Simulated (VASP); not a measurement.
# Si2Ru2N (P6/mmm) in VASP: a series of runs, part 2 of 2

VASP 6.6.1. The steps go on from the part before.

### Step 4. Single point, PBE, collinear spin, ferromagnetic start

This run uses another cell than the first one, of 16.34 Å³/atom, 1.099 times its volume.

INCAR

```
SYSTEM = Si2Ru2N
PREC     = Accurate       ! precision mode
ENCUT    = 520            ! plane-wave cutoff, eV
EDIFF    = 1E-6           ! SCF threshold, eV
ISMEAR   = 0              ! smearing method
SIGMA    = 0.1            ! smearing width, eV
LREAL    = .False.        ! projectors in reciprocal space
LASPH    = .True.         ! aspherical terms in the spheres
NELM     = 150            ! most SCF steps
ALGO     = Normal         ! electronic algorithm
ISIF     = 2              ! what is computed and relaxed
LWAVE    = .False.        ! write WAVECAR
LCHARG   = .False.        ! write CHGCAR
ISPIN    = 2              ! spin polarisation
MAGMOM   = 0 0 1 1 0      ! initial moments
LORBIT   = 11             ! projections on sites
LMAXMIX  = 4              ! l up to which the mixer works
GGA      = PE             ! functional
NBANDS   = 32             ! bands
```

KPOINTS

```
regular mesh
0
Gamma
  6 6 2
  0 0 0
```

POSCAR

```
Si2Ru2N
1.0
    3.5159962700      0.0000000000      0.0000000000
   -1.7579981400      3.0449420900      0.0000000000
    0.0000000000      0.0000000000      7.6328472300
Si Ru N
2 2 1
Direct
    0.3333333300      0.6666666700      0.0000000000
    0.6666666700      0.3333333300      0.0000000000
    0.3333333300      0.6666666700      0.5000000000
    0.6666666700      0.3333333300      0.5000000000
    0.0000000000      0.0000000000      0.0000000000
```

Potentials or basis: VASP PAW PBE potentials, release 64 (Si, Ru_pv, N).

Started as:

```bash
$ cat potpaw_PBE.64/Si/POTCAR potpaw_PBE.64/Ru_pv/POTCAR potpaw_PBE.64/N/POTCAR > POTCAR
$ mpirun -np 1 vasp_std > vasp.out
```

OUTCAR:

```text
SYSTEM = Si2Ru2N
   PREC = Accurate
   ENCUT = 520
   EDIFF = 1E-6
   ISMEAR = 0
   LREAL = .False.
   LASPH = .True.
   NELM = 150
   ISIF = 2
   ISPIN = 2
   LORBIT = 11
   GGA = PE

 ion  position               nearest neighbor table
   1  0.333  0.667  0.000-   2 2.03   2 2.03   5 2.03   5 2.03   5 2.03   2 2.03
   2  0.667  0.333  0.000-   1 2.03   1 2.03   5 2.03   5 2.03   5 2.03   1 2.03
   3  0.333  0.667  0.500-   4 2.03   4 2.03   4 2.03
   4  0.667  0.333  0.500-   3 2.03   3 2.03   3 2.03
   5  0.000  0.000  0.000-   1 2.03   2 2.03   2 2.03   1 2.03   2 2.03   1 2.03

  LATTYP: Found a hexagonal cell.
 ALAT       =     3.5159962700
 C/A-ratio  =     2.1708917313

  Lattice vectors:

 A1 = (   3.5159962700,   0.0000000000,   0.0000000000)
 A2 = (  -1.7579981400,   3.0449420900,   0.0000000000)
 A3 = (   0.0000000000,   0.0000000000,   7.6328472300)

Analysis of symmetry for initial positions (statically):
=====================================================================
 Subroutine PRICEL returns:
 Original cell was already a primitive cell.

 Routine SETGRP: Setting up the symmetry group for a
 hexagonal supercell.

 Subroutine GETGRP returns: Found 24 space group operations
 (whereof 24 operations were pure point group operations)
 out of a pool of 24 trial point group operations.

The static configuration has the point symmetry D_6h.

Analysis of symmetry for dynamics (positions and initial velocities):
=====================================================================
 Subroutine PRICEL returns:
 Original cell was already a primitive cell.

 Routine SETGRP: Setting up the symmetry group for a
 hexagonal supercell.

 Subroutine GETGRP returns: Found 24 space group operations
 (whereof 24 operations were pure point group operations)
 out of a pool of 24 trial point group operations.

The dynamic configuration has the point symmetry D_6h.

Analysis of structural, dynamic, and magnetic symmetry:
=====================================================================
 Subroutine PRICEL returns:
 Original cell was already a primitive cell.

 Routine SETGRP: Setting up the symmetry group for a
 hexagonal supercell.

 Subroutine GETGRP returns: Found 24 space group operations
 (whereof 24 operations were pure point group operations)
 out of a pool of 24 trial point group operations.

The overall configuration has the point symmetry D_6h.

 Subroutine INISYM returns: Found 24 space group operations
 (whereof 24 operations are pure point group operations),
 and found     1 'primitive' translations

----------------------------------------------------------------------------------------

                                     Primitive cell

  volume of cell :      81.7173

  direct lattice vectors                    reciprocal lattice vectors
     3.515996270  0.000000000  0.000000000     0.284414409  0.164206736  0.000000000
    -1.757998140  3.044942090  0.000000000     0.000000000  0.328413471  0.000000000
     0.000000000  0.000000000  7.632847230     0.000000000  0.000000000  0.131012710

  length of vectors
     3.515996270  3.515996273  7.632847230     0.328413471  0.328413471  0.131012710

  position of ions in fractional coordinates (direct lattice)
[... 77 lines left out ...]
   NSW    =      0    number of steps for IOM
   IBRION =     -1    ionic relax: 0-MD 1-quasi-New 2-CG
   NFREE  =      0    steps in history (QN), initial steepest desc. (CG)
   ISIF   =      2    stress and relaxation
   ISYM   =      2    0-nonsym 1-usesym 2-fastsym
   POTIM  = 0.5000    time-step for ionic-motion
   TEBEG  =    0.0;   TEEND  =   0.0 temperature during run
   PSTRESS=    0.0 pullay stress
   NELECT =      41.0000    total number of electrons
   NUPDOWN=      -1.0000    fix difference up-down
   EMIN   =  10.00;   EMAX   =-10.00  energy-range for DOS
   EFERMI =   0.00;   METHOD = LEGACY
   ISMEAR =     0;   SIGMA  =   0.10  broadening in eV -4-tet -1-fermi 0-gaus
   EFERMI_NEDOS =   21; number of points for ismear=-14 and -15
   IALGO  =     38    algorithm
   IMIX   =      4    mixing-type and parameters
     AMIX     =   0.40;   BMIX     =  1.00
     AMIX_MAG =   1.60;   BMIX_MAG =  1.00
  volume/ion in A,a.u.               =      16.34       110.29
  Fermi-wavevector in a.u.,A,eV,Ry     =   1.300863  2.458274 23.024373  1.692244
  Thomas-Fermi vector in A             =   2.432034
   LORBIT       =     11    0 simple, 1 ext, 2 COOP (PROOUT), +10 PAW based schemes
   GGA     = PE    functional components
   LHFCALC =     F    Hartree Fock is set to
   AEXX    =    0.0000 exact exchange contribution
   IVDW    =     0    specifies the selected vdW correction
   LEPSILON=     F    determine dielectric tensor
   LRPA    =     F    only Hartree local field effects (RPA)
 spin polarized calculation
 Gauss-broadening in eV      SIGMA  =   0.10
  energy-cutoff  :      520.00
  volume of cell :       81.72
 maximum number of plane-waves:      2249
 NGX is ok and might be reduce to    28
   NGX = 13   NGY = 13   NGZ = 29

 number of electron      41.0000006 magnetization       0.0000697

 number of electron      41.0000006 magnetization      -0.0035165

 Free energy of the ion-electron system (eV)
  ---------------------------------------------------
  ext. energy  EPLUGINS =         0.00000000
  ---------------------------------------------------
  free energy    TOTEN  =       -22.71534186 eV

  energy without entropy =      -22.68054084  energy(sigma->0) =      -22.69794135

 E-fermi :   7.3328     XC(G=0): -10.5780

 val. band max:        7.3206254970   @ k =   0.1667   0.1667   0.5000
 cond. band min:       7.3499327426   @ k =   0.3333   0.1667   0.5000
 fundamental gap:      0.0293072455
 Fermi energy:         7.3328188562

 spin component 1

 k-point     1 :       0.0000    0.0000    0.0000
  band No.  band energies     occupation
      1     -38.3802      1.00000
      2     -38.3802      1.00000
      3     -36.4060      1.00000
      4     -35.2407      1.00000
      5     -34.7995      1.00000
      6     -34.7995      1.00000
[... 479 lines left out ...]
     31      14.5742      0.00000
     32      15.7349      0.00000
 Fermi energy:         7.3328188562

 spin component 2

 k-point     1 :       0.0000    0.0000    0.0000
  band No.  band energies     occupation
      1     -38.3810      1.00000
      2     -38.3810      1.00000
      3     -36.4074      1.00000
      4     -35.2421      1.00000
      5     -34.8003      1.00000
      6     -34.8003      1.00000
[... 479 lines left out ...]
     31      14.5735      0.00000
     32      15.7347      0.00000

------------------------ aborting loop because EDIFF is reached ----------------------------------------

  FORCE on cell =-STRESS in cart. coord.  units (eV):
  Direction    XX          YY          ZZ          XY          YZ          ZX
  --------------------------------------------------------------------------------------
  -------------------------------------------------------------------------------------
  Total       49.1450756     49.1450757     -3.8451132     -0.0000001      0.0000000      0.0000000
  in kB      963.5551501    963.5551505    -75.3886044     -0.0000016      0.0000000      0.0000000
  external PRESSURE =     617.2405654 kB  Pullay stress =       0.0000000 kB

 VOLUME and BASIS-vectors are now :
 -----------------------------------------------------------------------------
  energy-cutoff  :      520.00
  volume of cell :       81.72
      direct lattice vectors                 reciprocal lattice vectors
     3.515996270  0.000000000  0.000000000     0.284414409  0.164206736  0.000000000
    -1.757998140  3.044942090  0.000000000     0.000000000  0.328413471  0.000000000
     0.000000000  0.000000000  7.632847230     0.000000000  0.000000000  0.131012710

 POSITION                                       TOTAL-FORCE (eV/Angst)
 -----------------------------------------------------------------------------------
     -0.00000      2.02996      0.00000        -0.000000      0.000000     -0.000000
      1.75800      1.01498      0.00000        -0.000000      0.000000     -0.000000
     -0.00000      2.02996      3.81642        -0.000000      0.000000      0.000000
      1.75800      1.01498      3.81642         0.000000     -0.000000     -0.000000
      0.00000      0.00000      0.00000        -0.000000      0.000000     -0.000000
 -----------------------------------------------------------------------------------
    total drift:                                0.000000      0.000000      0.000000

  FREE ENERGIE OF THE ION-ELECTRON SYSTEM (eV)
  ---------------------------------------------------
  free  energy   TOTEN  =       -22.7153418632 eV

  energy  without entropy=      -22.6805408381  energy(sigma->0) =      -22.69794135

 total charge

# of ion       s       p       d       tot
------------------------------------------
    1        0.838   1.011   0.000   1.849
    2        0.838   1.011   0.000   1.849
    3        0.499   6.313   6.590  13.401
    4        0.499   6.313   6.590  13.401
    5        1.354   2.283   0.000   3.638
--------------------------------------------------
tot          4.029  16.930  13.179  34.139

 magnetization (x)

# of ion       s       p       d       tot
------------------------------------------
    1        0.000  -0.000   0.000  -0.000
    2        0.000  -0.000   0.000  -0.000
    3       -0.000  -0.000  -0.001  -0.001
    4       -0.000  -0.000  -0.001  -0.001
    5        0.000   0.000   0.000   0.000
--------------------------------------------------
tot         -0.000   0.000  -0.002  -0.002
```

Wall time 2.2 min (1 thread of Intel Xeon Platinum 8259CL at 2.50GHz (Skylake/Cascade Lake), shared host); peak memory 0.27 GiB.

What came out:

```yaml
Free_energy: -22.7153 eV
Pressure: 61.7 GPa
Net_moment: 0.00 μB per cell
Valence_electrons_inside_the_program's_atomic_spheres: Si 1.85; Ru 13.40; N 3.64
```

Levels at points of the mesh, in eV from the Fermi level:
Spin up:
```
           k point  band 16  band 17  band 18  band 19  band 20  band 21  band 22  band 23  band 24  band 25
(0.00, 0.00, 0.00)    -3.04    -3.04    -2.58    -2.58    -2.34    -2.34     0.21     0.42     0.42     1.10
(0.50, 0.00, 0.00)    -3.80    -2.34    -1.16    -0.84    -0.79     0.58     1.72     1.95     2.32     2.49
(0.00, 0.00, 0.50)    -3.04    -3.04    -2.57    -2.57    -2.35    -2.35    -0.04     0.43     0.43     1.12
(0.50, 0.00, 0.50)    -3.86    -2.51    -1.29    -0.90     0.16     0.59     1.31     1.95     2.32     2.56
```
Spin down:
```
           k point  band 16  band 17  band 18  band 19  band 20  band 21  band 22  band 23  band 24  band 25
(0.00, 0.00, 0.00)    -3.04    -3.04    -2.58    -2.58    -2.34    -2.34     0.21     0.42     0.42     1.10
(0.50, 0.00, 0.00)    -3.80    -2.34    -1.16    -0.84    -0.79     0.58     1.72     1.95     2.32     2.49
(0.00, 0.00, 0.50)    -3.04    -3.04    -2.57    -2.57    -2.35    -2.35    -0.05     0.42     0.42     1.12
(0.50, 0.00, 0.50)    -3.86    -2.51    -1.29    -0.90     0.16     0.59     1.31     1.95     2.32     2.56
```

Caveat: the k points lie up to 0.41 Å⁻¹ apart.

### Step 5. Relaxation of cell and atoms, PBE

INCAR

```
PREC = Accurate ; ENCUT = 600
EDIFF = 1E-6 ; ISMEAR = 0
SIGMA = 0.1 ; LREAL = F
LASPH = T ; NELM = 80
ALGO = Normal ; ISIF = 3
LWAVE = F ; LCHARG = F
GGA = PE ; IBRION = 2
NSW = 90 ; EDIFFG = -0.04
```

KPOINTS

```
Automatic mesh
0
Gamma
  6 6 4
```

POSCAR

```
Si2Ru2N
1.0
    4.1639515453      0.0000000000      0.0000000000
   -2.0819757726      3.6060878183      0.0000000000
    0.0000000000      0.0000000000      4.9456059409
Si Ru N
2 2 1
Direct
    0.3333333333      0.6666666667      0.0000000000
    0.6666666667      0.3333333333      0.0000000000
    0.3333333333      0.6666666667      0.5000000000
    0.6666666667      0.3333333333      0.5000000000
    0.0000000000      0.0000000000      0.0000000000
```

Started as:

```bash
$ cat potpaw_PBE.64/Si/POTCAR potpaw_PBE.64/Ru_pv/POTCAR potpaw_PBE.64/N/POTCAR > POTCAR
$ mpirun -np 1 vasp_std > vasp.out
```

Wall time 93 s (1 thread of Intel Xeon Platinum 8259CL at 2.50GHz (Skylake/Cascade Lake), shared host); peak memory 0.24 GiB.

Results (log left out):

```yaml
Free_energy: -31.3951 eV
Relaxed_volume: 14.91 Å³/atom
Relaxed_cell: a = 4.158 Å, b = 4.158 Å, c = 4.979 Å, α = 90.00°, β = 90.00°, γ = 120.00°
Space_group_after_relaxing_to_0.05_Å: P6/mmm (No. 191)
Energy_gained_by_relaxing: 0.6 meV/atom
Ionic_steps: 2
Pressure_after_relaxing: -0.2 GPa
```

Stress tensor (GPa, compression positive):
```
-0.34  0.00  0.00
 0.00 -0.34  0.00
 0.00  0.00  0.03
```

Step by step:
| step | energy change (eV) | largest force (eV/Å) | pressure (GPa) | volume (Å³) |
| --- | --- | --- | --- | --- |
| 1 | 0.0000 | 0.0000 | 0.27 | 74.26 |
| 2 | -0.0028 | 0.0000 | -0.22 | 74.53 |

Final structure:
```
Si Ru N
1.0
     4.15752    0.00000    0.00000
    -2.07876    3.60052    0.00000
     0.00000    0.00000    4.97876
Si Ru N
2 2 1
Direct
  0.33333 0.66667 0.00000
  0.66667 0.33333 0.00000
  0.33333 0.66667 0.50000
  0.66667 0.33333 0.50000
  0.00000 0.00000 0.00000
```

Levels at points of the mesh, in eV from the Fermi level:
```
           k point  band 18  band 19  band 20  band 21  band 22  band 23  band 24
(0.00, 0.00, 0.00)    -1.80    -1.80    -1.58    -1.58    -0.43    -0.43     0.04
(0.50, 0.00, 0.00)    -1.09    -0.82     0.27     0.50     0.83     1.58     1.63
(0.00, 0.00, 0.50)    -2.11    -2.11    -0.97    -0.37    -0.37    -0.10    -0.06
(0.50, 0.00, 0.50)    -2.29    -0.94     0.20     0.59     0.85     1.26     2.16
```

Caveat: the bands computed are all filled at some k points, so no gap is given.

### Step 6. Single point, PBE

INCAR

```
SYSTEM = Si2Ru2N
PREC = Accurate ; ENCUT = 520
EDIFF = 1E-7 ; ISMEAR = 0
SIGMA = 0.1 ; LREAL = .False.
LASPH = .True. ; NELM = 80
ALGO = Normal ; ISIF = 2
LWAVE = .False. ; LCHARG = .True.
GGA = PE ; LELF = .True.
LVHAR = .True. ; NBANDS = 28
```

KPOINTS

```
Automatic mesh
0
Gamma
  12 12 8
  0 0 0
```

Changes to POSCAR since step 5:

```diff
@@ -2,5 +2,5 @@
 1.0
-    4.1639515453      0.0000000000      0.0000000000
-   -2.0819757726      3.6060878183      0.0000000000
-    0.0000000000      0.0000000000      4.9456059409
+    4.1464654430      0.0000000000      0.0000000000
+   -2.0732327215      3.5909444095      0.0000000000
+    0.0000000000      0.0000000000      4.9857917583
 Si Ru N
```

Potentials or basis: VASP PAW PBE potentials, release 64 (Si, Ru_pv, N).

Started as:

```bash
$ cat potpaw_PBE.64/Si/POTCAR potpaw_PBE.64/Ru_pv/POTCAR potpaw_PBE.64/N/POTCAR > POTCAR
$ mpirun -np 1 vasp_std > vasp.out
```

OUTCAR:

```text
SYSTEM = Si2Ru2N
   PREC = Accurate
   ENCUT = 520
   EDIFF = 1E-7
   ISMEAR = 0
   LREAL = .False.
   LASPH = .True.
   NELM = 80
   ISIF = 2
   GGA = PE

 ion  position               nearest neighbor table
   1  0.333  0.667  0.000-   2 2.39   5 2.39   2 2.39   5 2.39   5 2.39   2 2.39   3 2.49   3 2.49

   2  0.667  0.333  0.000-   1 2.39   5 2.39   1 2.39   5 2.39   5 2.39   1 2.39   4 2.49   4 2.49

   3  0.333  0.667  0.500-   4 2.39   4 2.39   4 2.39   1 2.49   1 2.49
   4  0.667  0.333  0.500-   3 2.39   3 2.39   3 2.39   2 2.49   2 2.49
   5  0.000  0.000  0.000-   1 2.39   2 2.39   1 2.39   2 2.39   2 2.39   1 2.39
[... 950 lines left out ...]
  -------------------------------------------------------------------------------------
  Total        0.0339991      0.0339991     -0.0120145     -0.0000000      0.0000000      0.0000000
  in kB        0.7337650      0.7337650     -0.2592947     -0.0000000      0.0000000      0.0000000
  external PRESSURE =       0.4027451 kB  Pullay stress =       0.0000000 kB

 VOLUME and BASIS-vectors are now :
 -----------------------------------------------------------------------------
  energy-cutoff  :      520.00
  volume of cell :       74.24
      direct lattice vectors                 reciprocal lattice vectors
     4.146465443  0.000000000  0.000000000     0.241169259  0.139239137  0.000000000
    -2.073232722  3.590944410  0.000000000     0.000000000  0.278478274  0.000000000
     0.000000000  0.000000000  4.985791758     0.000000000  0.000000000  0.200569949

 POSITION                                       TOTAL-FORCE (eV/Angst)
 -----------------------------------------------------------------------------------
     -0.00000      2.39396      0.00000        -0.000000     -0.000000     -0.000000
      2.07323      1.19698      0.00000        -0.000000     -0.000000     -0.000000
     -0.00000      2.39396      2.49290        -0.000000      0.000000      0.000000
      2.07323      1.19698      2.49290         0.000000      0.000000     -0.000000
      0.00000      0.00000      0.00000        -0.000000     -0.000000     -0.000000
 -----------------------------------------------------------------------------------
    total drift:                               -0.000000      0.000000     -0.000000

  FREE ENERGIE OF THE ION-ELECTRON SYSTEM (eV)
  ---------------------------------------------------
  free  energy   TOTEN  =       -31.3791528436 eV

  energy  without entropy=      -31.3470671633  energy(sigma->0) =      -31.36311000
```

stdout:

```text
POSCAR found type information on POSCAR SiRuN
 POSCAR found :  3 types and       5 ions
 scaLAPACK will be used
 LDA part: xc-table for (Slater+PW92), standard interpolation
 POSCAR, INCAR and KPOINTS ok, starting setup
 FFT: planning ... GRIDC
 FFT: planning ... GRID_SOFT
 FFT: planning ... GRID
 WAVECAR not read
 entering main loop
```

Wall time 3.3 min (1 thread of Intel Xeon Platinum 8259CL at 2.50GHz (Skylake/Cascade Lake), shared host); peak memory 0.31 GiB.

What came out:

| Item | Value |
| --- | --- |
| Free energy | -31.3792 eV |
| Pressure | 0.0 GPa |

Stress tensor (GPa, compression positive):
```
 0.07  0.00  0.00
 0.00  0.07  0.00
 0.00  0.00 -0.03
```

Levels at points of the mesh, in eV from the Fermi level:
| k point | band 17 | band 18 | band 19 | band 20 | band 21 | band 22 | band 23 | band 24 |
| --- | --- | --- | --- | --- | --- | --- | --- | --- |
| (0.00, 0.00, 0.00) | -2.94 | -1.82 | -1.82 | -1.65 | -1.65 | -0.44 | -0.44 | -0.06 |
| (0.50, 0.00, 0.00) | -1.25 | -1.11 | -0.85 | 0.28 | 0.45 | 0.86 | 1.49 | 1.53 |
| (0.00, 0.00, 0.50) | -2.22 | -2.12 | -2.12 | -1.05 | -0.49 | -0.49 | -0.13 | -0.08 |
| (0.50, 0.00, 0.50) | -2.48 | -2.32 | -0.97 | 0.20 | 0.52 | 0.88 | 1.25 | 2.05 |

### Step 7. Overview

| task | spin | cell | k mesh | cutoff (eV) | gap on the mesh (eV) | pressure (GPa) | moment (μB) |
| --- | --- | --- | --- | --- | --- | --- | --- |
| single point | off | a = 4.151, b = 4.151, c = 4.984 Å, angles 90.0, 90.0, 120.0°, 5 atoms | 6 × 6 × 4 | 520 | none | 0.2 | - |
| single point | collinear, ferromagnetic start | a = 4.164, b = 4.164, c = 4.946 Å, angles 90.0, 90.0, 120.0°, 5 atoms | 6 × 6 × 2 | 520 | none | 0.2 | 0.03 |
| single point | collinear, ferromagnetic start | a = 3.516, b = 3.516, c = 7.633 Å, angles 90.0, 90.0, 120.0°, 5 atoms | 6 × 6 × 2 | 520 | none | 61.7 | 0.00 |
| relaxation of cell and atoms | off | relaxed from a = 4.164, b = 4.164, c = 4.946 Å, angles 90.0, 90.0, 120.0°, 5 atoms | 6 × 6 × 4 | 600 | - | -0.2 | - |
| single point | off | a = 4.146, b = 4.146, c = 4.986 Å, angles 90.0, 90.0, 120.0°, 5 atoms | 12 × 12 × 8 | 520 | none | 0.0 | - |

Alike in all rows: level PBE; potentials or basis VASP PAW PBE potentials, release 64 (Si, Ru_pv, N); smearing gaussian 0.1 eV.

Caveats: some runs use coarse meshes; the bands computed are all filled at some k points, so no gap is given (some runs).

Total energies depend on the potentials used, so only differences within one code and one set of settings carry meaning.

A second look at the settings:

There is a warning in the output of one of the VASP runs behind these results (Si2Ru2N, PBE, 6×6×4 mesh):

```
Your highest band is occupied at some k-points! Unless you are
performing a calculation for an insulator or semiconductor, without
unoccupied bands, you have included TOO FEW BANDS!! Please increase
the parameter NBANDS in file INCAR to ensure that the highest band
is unoccupied at all k-points. It is always recommended to include
a few unoccupied bands to accelerate the convergence of
molecular-dynamics runs (even for insulators or semiconductors),
since the presence of unoccupied bands improves wavefunction
prediction and helps to suppress 'band-crossings'.
```

With 24 bands the highest one wasn't always empty. A run without an empty band can't tell whether further states should be occupied, and if they should, its results are off.

The run was repeated with this line in the INCAR, and nothing else changed:

```
NBANDS = 34
```

The warning no longer appears.

|  | first run | second run |
| --- | --- | --- |
| energy per atom, σ → 0 (eV) | -6.2757 | -6.2759 |
| relaxed volume per atom (Å³) | 14.91 | 14.91 |
| relaxed length of the first cell vector (Å) | 4.158 | 4.157 |
| relaxed length of the third cell vector (Å) | 4.979 | 4.979 |

Here the values hardly move, which could only be known by checking.

Both runs used VASP 6.6.1, the later one in a build with local bug fixes. The second took 57 s on one core of an Intel Xeon 6975P-C, on a shared host.
